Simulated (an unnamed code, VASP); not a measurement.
# Cross-check of LiPS3 between VASP and the unnamed code

Aim: how closely do two programs agree when they are given the same cell, functional and k mesh? The cell is taken from a series of runs on this material, whose earlier steps may have relaxed, scaled, displaced or heated it; both programs get it as it stands.

Calculated with the unnamed code; plane waves, with VASP 6.6.1 beside it; HSE06 form with 15 % exact exchange, screening 0.2078 1/A with an exact-exchange share of 0.15.

## (1) The starting structure

Symmetry: C2/m, No. 12, monoclinic system. Conventional cell: a = 11.116 Å, b = 7.007 Å, c = 6.525 Å, α = 90.00°, β = 125.57°, γ = 90.00°. Li has 4 S at 2.54 to 2.58 Å nearest. Nearest to P lie 4 S at 1.99 to 2.15 Å. Nearest to S lie 2 P at 2.15 Å. Nearest to S lie 1 P at 2.01 Å and 2 Li at 2.58 Å. S has 1 P at 1.99 Å and 2 Li at 2.54 Å nearest. Farther neighbours and most contacts between anions are not listed.

## (2) VASP: G0W0 gap, HSE06 form with 15 % exact exchange, screening 0.2078 1/A with an exact-exchange share of 0.15

Quasiparticle shifts depend on high empty states and on the cores, so they are the hardest test of two PAW sets.

Lines of VASP's logs that name or quote its potential files are left out.

The run reads the wave functions of an earlier VASP run, which isn't shown here.

INCAR reads:

```
SYSTEM = LiPS3
PREC = Accurate
ENCUT = 460
ISMEAR = 0
SIGMA = 0.01
LREAL = .FALSE.
LHFCALC = .TRUE.
AEXX = 0.15
GGA = PE
HFSCREEN = 0.2078
LASPH = .TRUE.
NBANDS = 888
PRECFOCK = Fast
ALGO = EVGW0
NELMGW = 1
ENCUTGW = 150
NOMEGA = 64
NBANDSGW = 34
LWAVE = .FALSE.
LCHARG = .FALSE.
```

POSCAR reads:

```
LiPS3
1.0
    5.5578000000     -3.5035000000      0.0000000000
    5.5578000000      3.5035000000      0.0000000000
   -3.7957895619      0.0000000000      5.3074392707
Li P S
2 2 6
Direct
    0.7591184309      0.2408815691      0.0000000000
    0.2408815691      0.7591184309      0.0000000000
    0.1535229576      0.1535229576      0.5780140654
    0.8464770424      0.8464770424      0.4219859346
    0.2240344925      0.7759655075      0.5000000000
    0.7759655075      0.2240344925      0.5000000000
    0.1971067740      0.1971067740      0.3187113102
    0.8028932260      0.8028932260      0.6812886898
    0.3227742362      0.3227742362      0.9408133490
    0.6772257638      0.6772257638      0.0591866510
```

KPOINTS reads:

```
Automatic mesh
0
Gamma
2 2 2
0 0 0
```

PAW data sets: Li_sv_GW, P_GW and S_GW (PBE family, release 64).

On the command line:

```bash
$ export OMP_NUM_THREADS=4
$ mpirun -np 1 vasp_std
```

Numbers of over 12 decimals in the logs are rounded to 6 here.

Output:

```text
[banner, memory and clock lines left out]
running    1 mpi-ranks, on    1 nodes
 distrk:  each k-point on    1 cores,    1 groups
 distr:  one band on    1 cores,    1 groups
 Offloading initialized ...    1 GPUs detected
 POSCAR found type information on POSCAR LiP S
 POSCAR found :  3 types and      10 ions
|                                                                             |
|           W    W    AA    RRRRR   N    N  II  N    N   GGGG   !!!           |
|           W    W   A  A   R    R  NN   N  II  NN   N  G    G  !!!           |
|           W    W  A    A  R    R  N N  N  II  N N  N  G       !!!           |
|           W WW W  AAAAAA  RRRRR   N  N N  II  N  N N  G  GGG   !            |
|           WW  WW  A    A  R   R   N   NN  II  N   NN  G    G                |
|           W    W  A    A  R    R  N    N  II  N    N   GGGG   !!!           |
|                                                                             |
|     The default for ENCUTGWSOFT is different in this version of VASP.       |
|     please manually set ENCUTGWSOFT =150 in the INCAR file.                 |
|                                                                             |

 LDA part: xc-table for (Slater+PW92), standard interpolation
 found WAVECAR, reading the header
 POSCAR, INCAR and KPOINTS ok, starting setup
 FFT: planning ... GRIDC
 FFT: planning ... GRID_SOFT
 FFT: planning ... GRID
 reading WAVECAR
 the WAVECAR file was read successfully
 initial charge from wavefunction

 The Fermi energy was updated, please check that it is located mid-gap
 values below the HOMO (VB) or above the LUMO (CB) will cause erroneous energies
 E-fermi :   3.4599

 calculate exact exchange contribution
 the WAVEDER file was read successfully
energies w=
    0.000    0.000    0.982    0.000    1.962    0.000    2.938    0.000
    3.908    0.000    4.870    0.000    5.823    0.000    6.766    0.000
    7.697    0.000    8.616    0.000    9.523    0.000   10.418    0.000
   11.300    0.000   12.171    0.000   13.032    0.000   13.882    0.000
   14.723    0.000   15.556    0.000   16.382    0.000   17.203    0.000
   18.020    0.000   18.835    0.000   19.649    0.000   20.464    0.000
   21.282    0.000   22.105    0.000   22.935    0.000   23.773    0.000
   24.623    0.000   25.487    0.000   26.367    0.000   27.266    0.000
   28.188    0.000   29.135    0.000   30.112    0.000   31.124    0.000
   32.173    0.000   33.267    0.000   34.410    0.000   35.610    0.000
   36.874    0.000   38.211    0.000   39.631    0.000   41.147    0.000
   42.772    0.000   44.523    0.000   46.419    0.000   48.485    0.000
   50.747    0.000   53.242    0.000   56.013    0.000   59.111    0.000
   62.606    0.000   66.584    0.000   71.157    0.000   76.475    0.000
   82.739    0.000   90.230    0.000   99.348    0.000  110.686    0.000
  125.156    0.000  144.251    0.000  170.573    0.000  209.122    0.000
 responsefunction array rank=     873
 LDA part: xc-table for (Slater+PW92), standard interpolation

 allocating  64 responsefunctions rank=   873
 shmem allocating  64 responsefunctions rank=   873
 response function shared by NCSHMEM nodes    1
 Doing            64  frequencies on each core in blocks of            64
NQ=   1    0.0000    0.0000    0.0000,
|.........|.........|.........|.........|.........|.........|.........|.........
 performed        720000 updates of chi_q(r,r)
 total number of BLAS operations       4395.33 Gflops
NQ=   2    0.5000    0.0000    0.0000,
|.........|.........|.........|.........|.........|.........|.........|.........
 performed       1561000 updates of chi_q(r,r)
 total number of BLAS operations       9468.36 Gflops
NQ=   3    0.5000    0.5000    0.0000,
|.........|.........|.........|.........|.........|.........|.........|.........
 performed       2281000 updates of chi_q(r,r)
 total number of BLAS operations      13654.78 Gflops
NQ=   4    0.0000    0.0000    0.5000,
|.........|.........|.........|.........|.........|.........|.........|.........
 performed       3001000 updates of chi_q(r,r)
 total number of BLAS operations      17821.55 Gflops
NQ=   5    0.5000    0.0000    0.5000,
|.........|.........|.........|.........|.........|.........|.........|.........
 performed       3842000 updates of chi_q(r,r)
 total number of BLAS operations      22709.29 Gflops
NQ=   6    0.5000    0.5000    0.5000,
|.........|.........|.........|.........|.........|.........|.........|.........
 performed       4562000 updates of chi_q(r,r)
 total number of BLAS operations      26895.70 Gflops
 resolving degeneracies of screened two electron integrals

 calculate QP shifts <psi_nk| G(iteration)W_0 |psi_nk>: iteration 1
 entering main loop
```

OUTCAR, selected parts (step 2):

```text
ion  position               nearest neighbor table
   1  0.759  0.241  0.000-
   2  0.241  0.759  0.000-
   3  0.154  0.154  0.578-   9 1.99   7 2.01   5 2.15   6 2.15
   4  0.846  0.846  0.422-  10 1.99   8 2.01   5 2.15   6 2.15
   5  0.224  0.776  0.500-   3 2.15   4 2.15
   6  0.776  0.224  0.500-   3 2.15   4 2.15
   7  0.197  0.197  0.319-   3 2.01
   8  0.803  0.803  0.681-   4 2.01
   9  0.323  0.323  0.941-   3 1.99
  10  0.677  0.677  0.059-   4 1.99

  LATTYP: Found a base centered monoclinic cell.
 ALAT       =    11.1156000000
 B/A-ratio  =     0.6303753284
 C/A-ratio  =     0.5870218432
 COS(beta)  =    -0.5817212858

 Subroutine GETGRP returns: Found  4 space group operations
 (whereof  4 operations were pure point group operations)

The static configuration has the point symmetry C_2h.

 Found      6 irreducible k-points:

   k-points           NKPTS =      6   k-points in BZ     NKDIM =      8   number of bands    NBANDS=    888

   dimension x,y,z NGX =    48 NGY =   48 NGZ =   48
   dimension x,y,z NGXF=    96 NGYF=   96 NGZF=   96

   ENCUT  =  460.0 eV  33.81 Ry    5.81 a.u.  11.49 11.49 11.41*2*pi/ulx,y,z

   NELECT =      52.0000    total number of electrons

  energy-cutoff  :      460.00
  volume of cell :      206.69
      direct lattice vectors                 reciprocal lattice vectors
     5.557800000 -3.503500000  0.000000000     0.089963655 -0.142714428  0.064340463
     5.557800000  3.503500000  0.000000000     0.089963655  0.142714428  0.064340463
    -3.795789562  0.000000000  5.307439271    -0.000000000  0.000000000  0.188414780

 k-points in reciprocal lattice and weights: Automatic mesh
   0.00000000  0.00000000  0.00000000       0.125
   0.50000000  0.00000000  0.00000000       0.250
   0.50000000  0.50000000  0.00000000       0.125
   0.00000000  0.00000000  0.50000000       0.125
   0.50000000  0.00000000  0.50000000       0.250
   0.50000000  0.50000000  0.50000000       0.125

 E-fermi :   3.4599

 QP shifts <psi_nk| G(iteration)W_0 |psi_nk>: iteration 1
 for sc-GW calculations column KS-energies equals QP-energies in previous step
 and V_xc(KS)=  KS-energies - (<T + V_ion + V_H > + <T+V_H+V_ion>^1  + <V_x>^1)
 k-point   1 :       0.0000    0.0000    0.0000
  band No.  KS-energies  QP-energies   sigma(KS)   V_xc(KS)     V^pw_x(r,r')   Z            occupation Imag(sigma)
    ...
     23       1.4861       0.7797     -14.1841     -13.2579     -15.9480       0.7627       2.0000       0.1509
     24       1.7750       1.0904     -14.5395     -13.6451     -16.1350       0.7655       2.0000       0.1375
     25       1.8859       1.1860     -14.2676     -13.3533     -15.8925       0.7656       2.0000       0.1387
     26       2.2845       1.5771     -14.6099     -13.6849     -16.3576       0.7647       2.0000       0.1382
     27       5.0206       5.4729     -11.4044     -11.9931      -7.5606       0.7684       0.0000      -0.1667
     28       5.5642       5.9746     -10.8437     -11.3710      -7.0556       0.7785       0.0000      -0.1567
     29       5.9583       6.4629     -11.3326     -11.9831      -7.2073       0.7758       0.0000      -0.1724
     30       6.7851       7.1838      -9.8403     -10.3488      -5.8095       0.7840       0.0000      -0.1729
    ...

 k-point   2 :       0.5000    0.0000    0.0000
  band No.  KS-energies  QP-energies   sigma(KS)   V_xc(KS)     V^pw_x(r,r')   Z            occupation Imag(sigma)
    ...
     23       1.2227       0.4842     -14.1165     -13.1435     -16.0422       0.7589       2.0000       0.1664
     24       1.5240       0.7858     -14.0738     -13.1029     -15.9792       0.7604       2.0000       0.1573
     25       1.6716       0.9312     -14.2152     -13.2444     -16.0204       0.7626       2.0000       0.1528
     26       1.7828       1.0670     -14.3251     -13.3878     -16.1010       0.7637       2.0000       0.1468
     27       4.8621       5.3170     -10.8766     -11.4636      -6.9767       0.7749       0.0000      -0.1638
     28       5.8011       6.2084     -10.5959     -11.1194      -6.7726       0.7781       0.0000      -0.1650
     29       6.1066       6.6151     -11.1267     -11.7836      -7.0417       0.7741       0.0000      -0.1745
     30       6.7482       7.1151      -9.8401     -10.3116      -5.6966       0.7782       0.0000      -0.1899
    ...

 k-point   3 :       0.5000    0.5000    0.0000
  band No.  KS-energies  QP-energies   sigma(KS)   V_xc(KS)     V^pw_x(r,r')   Z            occupation Imag(sigma)
    ...
     23       1.0594       0.3078     -13.7465     -12.7552     -15.7156       0.7583       2.0000       0.1749
     24       1.1459       0.3891     -13.9457     -12.9491     -15.9053       0.7594       2.0000       0.1704
     25       1.7602       1.0635     -14.3543     -13.4396     -16.0786       0.7617       2.0000       0.1450
     26       2.0549       1.3193     -14.3811     -13.4201     -16.1852       0.7654       2.0000       0.1456
     27       5.3891       5.8267     -11.1840     -11.7517      -7.3937       0.7709       0.0000      -0.1684
     28       6.0565       6.4571     -10.7219     -11.2378      -6.8110       0.7765       0.0000      -0.1691
     29       6.2211       6.7425     -10.9729     -11.6468      -6.8115       0.7738       0.0000      -0.1783
     30       7.0695       7.4976     -10.2731     -10.8218      -6.0676       0.7802       0.0000      -0.1837
    ...

 k-point   4 :       0.0000    0.0000    0.5000
  band No.  KS-energies  QP-energies   sigma(KS)   V_xc(KS)     V^pw_x(r,r')   Z            occupation Imag(sigma)
    ...
     23       1.5318       0.7904     -14.1228     -13.1459     -16.0292       0.7589       2.0000       0.1592
     24       1.5375       0.7918     -14.0771     -13.0947     -15.9573       0.7590       2.0000       0.1598
     25       1.5687       0.8453     -14.1365     -13.1867     -16.0114       0.7616       2.0000       0.1552
     26       1.5854       0.8824     -14.2957     -13.3740     -16.0072       0.7627       2.0000       0.1469
     27       4.6353       5.0943     -11.0067     -11.6004      -7.1416       0.7730       0.0000      -0.1621
     28       5.5360       5.9263      -9.7814     -10.2765      -5.9594       0.7884       0.0000      -0.1571
     29       5.6762       6.0896     -10.7489     -11.2806      -6.8956       0.7775       0.0000      -0.1616
     30       6.9058       7.2888     -10.1318     -10.6207      -6.0150       0.7833       0.0000      -0.1753
    ...

[... 2 further parts left out ...]
```

## A fault in the set-up: too few frequencies

The frequency grid of VASP's run of step 2 drew no warning, which doesn't mean that it is fine enough. NOMEGA = 64 has to cover frequencies up to 209 eV, and near 10 eV its points are 0.89 eV apart. A coarse grid also brings a wide broadening, because the default CSHIFT goes as OMEGAMAX/NOMEGA, and that shifts the quasiparticle levels.

The cure is more frequencies, with the end of the grid's dense part (OMEGAMAX) set by hand. CSHIFT is fixed as well, or the broadening would change with every grid. After a fresh ground state and empty bands, the GW step runs with these changes:

```diff
-NOMEGA = 64
+NOMEGA = 384
+MAXMEM = 1400
+OMEGAMAX = 30
+CSHIFT = 0.2
```

MAXMEM only caps each rank's memory. Started by `mpirun -np 24 vasp_std`, it gives these band edges in OUTCAR:

```text
 k-point   1 :       0.0000    0.0000    0.0000
  band No.  KS-energies  QP-energies   sigma(KS)   V_xc(KS)     V^pw_x(r,r')   Z            occupation Imag(sigma)
    ...
     26       2.2845       1.5902     -14.5943     -13.6849     -16.3576       0.7635       2.0000       0.0191
    ...
 k-point   4 :       0.0000    0.0000    0.5000
  band No.  KS-energies  QP-energies   sigma(KS)   V_xc(KS)     V^pw_x(r,r')   Z            occupation Imag(sigma)
    ...
     27       4.6353       5.0648     -11.0463     -11.6004      -7.1416       0.7751       0.0000      -0.0494
```

The series that tests it:

| run | NOMEGA | OMEGAMAX (eV) | CSHIFT (eV) | spacing near 10 eV (eV) | gap (eV) |
| --- | --- | --- | --- | --- | --- |
| first run | 64 | default | default | 0.89 | 3.517 |
| the same again | 64 | default | default | 0.89 | 3.517 |
| test | 192 | 30 | 0.4 | 0.30 | 3.486 |
| test | 192 | 30 | 0.2 | 0.30 | 3.477 |
| rerun | 384 | 30 | 0.2 | 0.15 | 3.475 |

Doubling the grid from 192 to 384 points moves the gap by 2 meV. Halving the broadening from 0.4 to 0.2 eV moves it by 9 meV. That leaves about 0.02 eV of doubt from the frequency integration. The first run was on 1 × NVIDIA H100 80GB HBM3 (shared with other runs) with 1 MPI rank × 4 threads of AMD EPYC 7R13 (Zen 3), shared host. The new runs used another build of VASP 6.6.1, on 24 MPI ranks of AMD EPYC (Zen 3) in a virtual machine, shared host.

The quasiparticle gap on this mesh is 3.47 eV, not 3.52 eV: the first grid put it 0.04 eV (1 %) too high. The smallest direct gap goes from 3.90 to 3.85 eV. Anything else that rests on VASP's first quasiparticle levels still carries the first grid's error. The reruns keep the bands, response cutoff and k mesh of the first, so they say nothing about convergence in those.

(Part 1 of 2 ends here.)

[Lines on the potential files, build, host, timing and source positions are cut from VASP's logs without a mark.]

[Logs are printed without paths, hosts, clocks, repeated set-up lines and the standing remarks that a program may print on its own settings, such as how far it seeks lower states.]

[Hosts, paths, dates, database ids (printed as entryN), source tags and the programs' standing remarks are cut or masked in the printed files.]
